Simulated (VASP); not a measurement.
# Eu3Si (Pm-3m) in VASP: single point with PBEsol

Aim: the single point of Eu3Si with PBEsol.

Everything below comes from runs of VASP 6.6.1. Logs are shortened: lines on timing, memory, paths and dates and some standing lists are left out, and cuts for length are marked.

## Step 1: The cell of the first run

Symmetry: Pm-3m, No. 221, cubic system. The conventional cell has a = 4.713 Å, b = 4.713 Å, c = 4.713 Å, α = 90.00°, β = 90.00°, γ = 90.00°. Within 4.4 Å of Eu (site symmetry 4/mmm) lie 8 Eu at 3.33 Å and 4 Si at 3.33 Å. Within 4.4 Å of Si (site symmetry m-3m) lie 12 Eu at 3.33 Å.

## Step 2: Single point, PBEsol, collinear spin, ferromagnetic start

POSCAR

```
Eu3Si
1.0
    4.7134196627      0.0000000000      0.0000000000
    0.0000000000      4.7134196627      0.0000000000
    0.0000000000      0.0000000000      4.7134196627
Eu Si
3 1
Direct
    0.0000000000      0.5000000000      0.5000000000
    0.5000000000      0.5000000000      0.0000000000
    0.5000000000      0.0000000000      0.5000000000
    0.0000000000      0.0000000000      0.0000000000
```

INCAR.step1

```
PREC     = Accurate       # precision mode
ENCUT    = 520            # plane-wave cutoff, eV
EDIFF    = 1E-7           # SCF threshold, eV
ISMEAR   = 0              # smearing method
SIGMA    = 0.05           # smearing width, eV
LREAL    = F              # projectors in reciprocal space
LASPH    = T              # aspherical terms in the spheres
NELM     = 150            # most SCF steps
ALGO     = Normal         # electronic algorithm
ISIF     = 2              # what is computed and relaxed
LWAVE    = F              # write WAVECAR
LCHARG   = T              # write CHGCAR
ISPIN    = 2              # spin polarisation
MAGMOM   = 7.64 7.64 7.64 0 # initial moments
LMAXMIX  = 6              # l up to which the mixer works
GGA      = PS             # functional
NBANDS   = 40             # bands
```

KPOINTS.step1

```
regular mesh
0
Gamma
  6 6 6
```

INCAR.step2

```
PREC     = Accurate       # precision mode
ENCUT    = 520            # plane-wave cutoff, eV
EDIFF    = 1E-7           # SCF threshold, eV
ISMEAR   = -5             # smearing method
SIGMA    = 0.05           # smearing width, eV
LREAL    = F              # projectors in reciprocal space
LASPH    = T              # aspherical terms in the spheres
NELM     = 150            # most SCF steps
ALGO     = Normal         # electronic algorithm
ISIF     = 2              # what is computed and relaxed
LWAVE    = F              # write WAVECAR
LCHARG   = F              # write CHGCAR
ISPIN    = 2              # spin polarisation
MAGMOM   = 7.64 7.64 7.64 0 # initial moments
LORBIT   = 10             # projections on sites
LMAXMIX  = 6              # l up to which the mixer works
GGA      = PS             # functional
NBANDS   = 40             # bands
NEDOS    = 2001           # points of the DOS
ICHARG   = 11             # starting density
```

KPOINTS.step2

```
regular mesh
0
Gamma
  9 9 9
```

Potentials or basis: VASP PAW PBE potentials, release 64 (Eu, Si).

Run with:

```sh
> cat potpaw_PBE.64/Eu/POTCAR potpaw_PBE.64/Si/POTCAR > POTCAR
> cp INCAR.step1 INCAR
> cp KPOINTS.step1 KPOINTS
> mpirun -np 1 vasp_std > vasp.out
> cp INCAR.step2 INCAR
> cp KPOINTS.step2 KPOINTS
> mpirun -np 1 vasp_std > vasp.out
```

OUTCAR:

```text
PREC = Accurate
   ENCUT = 520
   EDIFF = 1E-7
   ISMEAR = -5
   LREAL = F
   LASPH = T
   NELM = 150
   ISIF = 2
   ISPIN = 2
   LORBIT = 10
   GGA = PS
   ICHARG = 11

 ion  position               nearest neighbor table
   1  0.000  0.500  0.500-   2 3.33   3 3.33   4 3.33   2 3.33   4 3.33   3 3.33   4 3.33   4 3.33
                             2 3.33   3 3.33   2 3.33   3 3.33
   2  0.500  0.500  0.000-   1 3.33   3 3.33   4 3.33   1 3.33   3 3.33   3 3.33   4 3.33   3 3.33
                             1 3.33   4 3.33   1 3.33   4 3.33
   3  0.500  0.000  0.500-   1 3.33   2 3.33   4 3.33   2 3.33   4 3.33   1 3.33   2 3.33   2 3.33
                             1 3.33   4 3.33   4 3.33   1 3.33
   4  0.000  0.000  0.000-   1 3.33   2 3.33   3 3.33   1 3.33   3 3.33   1 3.33   2 3.33   1 3.33
                             2 3.33   3 3.33   3 3.33   2 3.33

  LATTYP: Found a simple cubic cell.
 ALAT       =     4.7134196627

  Lattice vectors:

 A1 = (   4.7134196627,   0.0000000000,   0.0000000000)
 A2 = (   0.0000000000,   4.7134196627,   0.0000000000)
 A3 = (   0.0000000000,   0.0000000000,   4.7134196627)

Analysis of symmetry for initial positions (statically):
=====================================================================
 Subroutine PRICEL returns:
 Original cell was already a primitive cell.

 Routine SETGRP: Setting up the symmetry group for a
 simple cubic supercell.

 Subroutine GETGRP returns: Found 48 space group operations
 (whereof 48 operations were pure point group operations)
 out of a pool of 48 trial point group operations.

The static configuration has the point symmetry O_h .

Analysis of symmetry for dynamics (positions and initial velocities):
=====================================================================
 Subroutine PRICEL returns:
 Original cell was already a primitive cell.

 Routine SETGRP: Setting up the symmetry group for a
 simple cubic supercell.

 Subroutine GETGRP returns: Found 48 space group operations
 (whereof 48 operations were pure point group operations)
 out of a pool of 48 trial point group operations.

The dynamic configuration has the point symmetry O_h .

Analysis of structural, dynamic, and magnetic symmetry:
=====================================================================
 Subroutine PRICEL returns:
 Original cell was already a primitive cell.

 Routine SETGRP: Setting up the symmetry group for a
 simple cubic supercell.

 Subroutine GETGRP returns: Found 48 space group operations
 (whereof 48 operations were pure point group operations)
 out of a pool of 48 trial point group operations.

The overall configuration has the point symmetry O_h .

 Subroutine INISYM returns: Found 48 space group operations
 (whereof 48 operations are pure point group operations),
 and found     1 'primitive' translations

----------------------------------------------------------------------------------------

                                     Primitive cell

  volume of cell :     104.7149

  direct lattice vectors                    reciprocal lattice vectors
     4.713419663  0.000000000  0.000000000     0.212160188  0.000000000  0.000000000
     0.000000000  4.713419663  0.000000000     0.000000000  0.212160188  0.000000000
     0.000000000  0.000000000  4.713419663     0.000000000  0.000000000  0.212160188

  length of vectors
     4.713419663  4.713419663  4.713419663     0.212160188  0.212160188  0.212160188

  position of ions in fractional coordinates (direct lattice)
     0.000000000  0.500000000  0.500000000
     0.500000000  0.500000000  0.000000000
     0.500000000  0.000000000  0.500000000
     0.000000000  0.000000000  0.000000000

  ion indices of the primitive-cell ions
   primitive index   ion index
                 1           1
                 2           2
                 3           3
                 4           4

----------------------------------------------------------------------------------------

 KPOINTS: regular mesh

Automatic generation of k-mesh.
 Grid dimensions read from file:
[... 25 lines left out ...]
  0.111111  0.000000  0.000000      6.000000
  0.222222  0.000000  0.000000      6.000000
  0.333333  0.000000  0.000000      6.000000
  0.444444  0.000000  0.000000      6.000000
  0.111111  0.111111  0.000000     12.000000
[... 16 lines left out ...]
  0.333333  0.333333  0.111111     24.000000
  0.444444  0.333333  0.111111     48.000000
 [... further k-points ...]
   k-points           NKPTS =     35   k-points in BZ     NKDIM =     35   number of bands    NBANDS=     40
   number of dos      NEDOS =   2001   number of ions     NIONS =      4
   total plane-waves  NPLWV =  46656
   dimension x,y,z NGX =    36 NGY =   36 NGZ =   36
   dimension x,y,z NGXF=    72 NGYF=   72 NGZF=   72
   ions per type =               3   1
   NGX,Y,Z   is equivalent  to a cutoff of  12.70, 12.70, 12.70 a.u.
   NGXF,Y,Z  is equivalent  to a cutoff of  25.39, 25.39, 25.39 a.u.
 SYSTEM =  unknown system
   PREC   = accura    normal or accurate (medium, high low for compatibility)
   ISTART =      0    job   : 0-new  1-cont  2-samecut
   ICHARG =     11    charge: 1-file 2-atom 10-const
   ISPIN  =      2    spin polarized calculation?
   LNONCOLLINEAR =      F non collinear calculations
   LSORBIT =      F    spin-orbit coupling
   LASPH  =      T    aspherical Exc in radial PAW
   ENCUT  =  520.0 eV  38.22 Ry    6.18 a.u.   8.76  8.76  8.76*2*pi/ulx,y,z
   NELM   =    150;   NELMIN=  2; NELMDL=  0     # of ELM steps
   EDIFF  = 0.1E-06   stopping-criterion for ELM
   LREAL  =      F    real-space projection
   EDIFFG = 0.1E-05   stopping-criterion for IOM
   NSW    =      0    number of steps for IOM
   IBRION =     -1    ionic relax: 0-MD 1-quasi-New 2-CG
   NFREE  =      0    steps in history (QN), initial steepest desc. (CG)
   ISIF   =      2    stress and relaxation
   ISYM   =      2    0-nonsym 1-usesym 2-fastsym
   POTIM  = 0.5000    time-step for ionic-motion
   TEBEG  =    0.0;   TEEND  =   0.0 temperature during run
   PSTRESS=    0.0 pullay stress
   NELECT =      55.0000    total number of electrons
   NUPDOWN=      -1.0000    fix difference up-down
   EMIN   =  10.00;   EMAX   =-10.00  energy-range for DOS
   EFERMI =   0.00;   METHOD = LEGACY
   ISMEAR =    -5;   SIGMA  =   0.05  broadening in eV -4-tet -1-fermi 0-gaus
   EFERMI_NEDOS =   21; number of points for ismear=-14 and -15
   IALGO  =     38    algorithm
   IMIX   =      4    mixing-type and parameters
     AMIX     =   0.40;   BMIX     =  1.00
     AMIX_MAG =   1.60;   BMIX_MAG =  1.00
  volume/ion in A,a.u.               =      26.18       176.66
  Fermi-wavevector in a.u.,A,eV,Ry     =   1.320869  2.496080 23.738001  1.744694
  Thomas-Fermi vector in A             =   2.450664
   LORBIT       =     10    0 simple, 1 ext, 2 COOP (PROOUT), +10 PAW based schemes
   GGA     = PS    functional components
   LHFCALC =     F    Hartree Fock is set to
   AEXX    =    0.0000 exact exchange contribution
   IVDW    =     0    specifies the selected vdW correction
   LEPSILON=     F    determine dielectric tensor
   LRPA    =     F    only Hartree local field effects (RPA)
 spin polarized calculation
 Fermi weights with tetrahedron method with Bloechl corrections
  energy-cutoff  :      520.00
  volume of cell :      104.71
 maximum number of plane-waves:      2849
 NGX is ok and might be reduce to    36

 number of electron      54.9999983 magnetization      21.5413502

 Free energy of the ion-electron system (eV)
  ---------------------------------------------------
  ext. energy  EPLUGINS =         0.00000000
  ---------------------------------------------------
  free energy    TOTEN  =       -42.16029729 eV

  energy without entropy =      -42.16029729  energy(sigma->0) =      -42.16029729

 E-fermi :   4.0131     XC(G=0): -10.5684

 val. band max:        4.1835914522   @ k =   0.0000   0.0000   0.0000
 cond. band min:       3.9395471114   @ k =   0.4444   0.4444   0.4444
 fundamental gap:     -0.2440443407
 Fermi energy:         4.0130531120

 spin component 1

 k-point     1 :       0.0000    0.0000    0.0000
  band No.  band energies     occupation
      1     -37.4874      1.00000
      2     -37.2549      1.00000
      3     -37.2549      1.00000
      4     -16.7985      1.00000
      5     -16.7985      1.00000
      6     -16.7985      1.00000
[... 997 lines left out ...]
     38       3.8426      1.00000
     39       4.3833      0.00000

 [... further k-points ...]

 spin component 2

 k-point     1 :       0.0000    0.0000    0.0000
  band No.  band energies     occupation
      1     -34.4287      1.00000
      2     -34.1518      1.00000
      3     -34.1518      1.00000
      4     -14.5742      1.00000
      5     -14.5742      1.00000
      6     -14.5742      1.00000
[... 997 lines left out ...]
     38       8.4142      0.00000
     39       8.4324      0.00000

 [... further k-points ...]

 [bands above 39 left out]

------------------------ aborting loop because EDIFF is reached ----------------------------------------

  FORCE on cell =-STRESS in cart. coord.  units (eV):
  Direction    XX          YY          ZZ          XY          YZ          ZX
  --------------------------------------------------------------------------------------
  -------------------------------------------------------------------------------------
  Total        0.1753838      0.1753838      0.1753838      0.0000000      0.0000000     -0.0000000
  in kB        2.6834395      2.6834395      2.6834395      0.0000000      0.0000000     -0.0000000
  external PRESSURE =       2.6834395 kB  Pullay stress =       0.0000000 kB

 VOLUME and BASIS-vectors are now :
 -----------------------------------------------------------------------------
  energy-cutoff  :      520.00
  volume of cell :      104.71
      direct lattice vectors                 reciprocal lattice vectors
     4.713419663  0.000000000  0.000000000     0.212160188  0.000000000  0.000000000
     0.000000000  4.713419663  0.000000000     0.000000000  0.212160188  0.000000000
     0.000000000  0.000000000  4.713419663     0.000000000  0.000000000  0.212160188

 POSITION                                       TOTAL-FORCE (eV/Angst)
 -----------------------------------------------------------------------------------
      0.00000      2.35671      2.35671         0.000000      0.000000      0.000000
      2.35671      2.35671      0.00000         0.000000      0.000000      0.000000
      2.35671      0.00000      2.35671         0.000000      0.000000      0.000000
      0.00000      0.00000      0.00000         0.000000      0.000000      0.000000
 -----------------------------------------------------------------------------------
    total drift:                                0.000000      0.000000      0.000000

  FREE ENERGIE OF THE ION-ELECTRON SYSTEM (eV)
  ---------------------------------------------------
  free  energy   TOTEN  =       -42.1602972885 eV

  energy  without entropy=      -42.1602972885  energy(sigma->0) =      -42.16029729

 total charge

# of ion       s       p       d       f       tot
--------------------------------------------------
    1        2.074   5.672   0.517   6.548  14.811
    2        2.074   5.672   0.517   6.548  14.811
    3        2.074   5.672   0.517   6.548  14.811
    4        0.759   0.828   0.000   0.000   1.587
--------------------------------------------------
tot          6.982  17.843   1.551  19.645  46.021

 magnetization (x)

# of ion       s       p       d       f       tot
--------------------------------------------------
    1        0.012  -0.080   0.228   6.526   6.686
    2        0.012  -0.080   0.228   6.526   6.686
    3        0.012  -0.080   0.228   6.526   6.686
    4       -0.021  -0.082   0.000   0.000  -0.103
--------------------------------------------------
tot          0.016  -0.321   0.685  19.577  19.957
```

It took 8.9 min on 1 thread of Intel Xeon 6975P-C (Granite Rapids), shared host; peak memory 0.38 GiB.

Results:

```
Net moment                                            : 21.54 μB per cell
Site moments                                          : Eu +6.69; Si -0.10 μB
Valence electrons inside the program's atomic spheres : Eu 14.81; Si 1.59
```

Levels at points of the mesh, in eV from the Fermi level:
Spin up:
```tsv
k point	band 34	band 35	band 36	band 37	band 38	band 39	band 40
(0.00, 0.00, 0.00)	-0.39	-0.39	-0.35	-0.35	-0.32	-0.32	-0.32
```
Spin down:
```csv
k point,band 14,band 15,band 16,band 17,band 18,band 19,band 20,band 21
"(0.00, 0.00, 0.00)",-2.31,-0.39,-0.39,0.17,0.17,0.17,0.30,0.30
```

Caveat: the highest band isn't always empty, so the run may have too few bands; the PAW data sets were made with another functional, which shifts forces and pressure a little; spin-orbit coupling is left out, which moves the levels of the heavy elements; semilocal functionals describe open f shells poorly, which spoils levels, moments and volumes.

A second look at the settings:

There is a warning in the output of the VASP run above:

```
Your highest band is occupied at some k-points! Unless you are
performing a calculation for an insulator or semiconductor, without
unoccupied bands, you have included TOO FEW BANDS!! Please increase
the parameter NBANDS in file INCAR to ensure that the highest band
is unoccupied at all k-points. It is always recommended to include
a few unoccupied bands to accelerate the convergence of
molecular-dynamics runs (even for insulators or semiconductors),
since the presence of unoccupied bands improves wavefunction
prediction and helps to suppress 'band-crossings'.
```

With 40 bands the highest one wasn't always empty. A run without an empty band can't tell whether further states should be occupied, and if they should, its results are off.

The run was repeated with this line in the INCAR, and nothing else changed:

```
NBANDS = 56
```

The warning no longer appears.

|  | first run | second run |
| --- | --- | --- |
| size of the cell's net moment (μB) | 21.54 | 21.54 |

Here the values hardly move, which could only be known by checking.

Both runs used VASP 6.6.1, the later one in a build with local bug fixes. The second took 13 min on one core of an Intel Xeon Platinum 8375C, on a shared host.
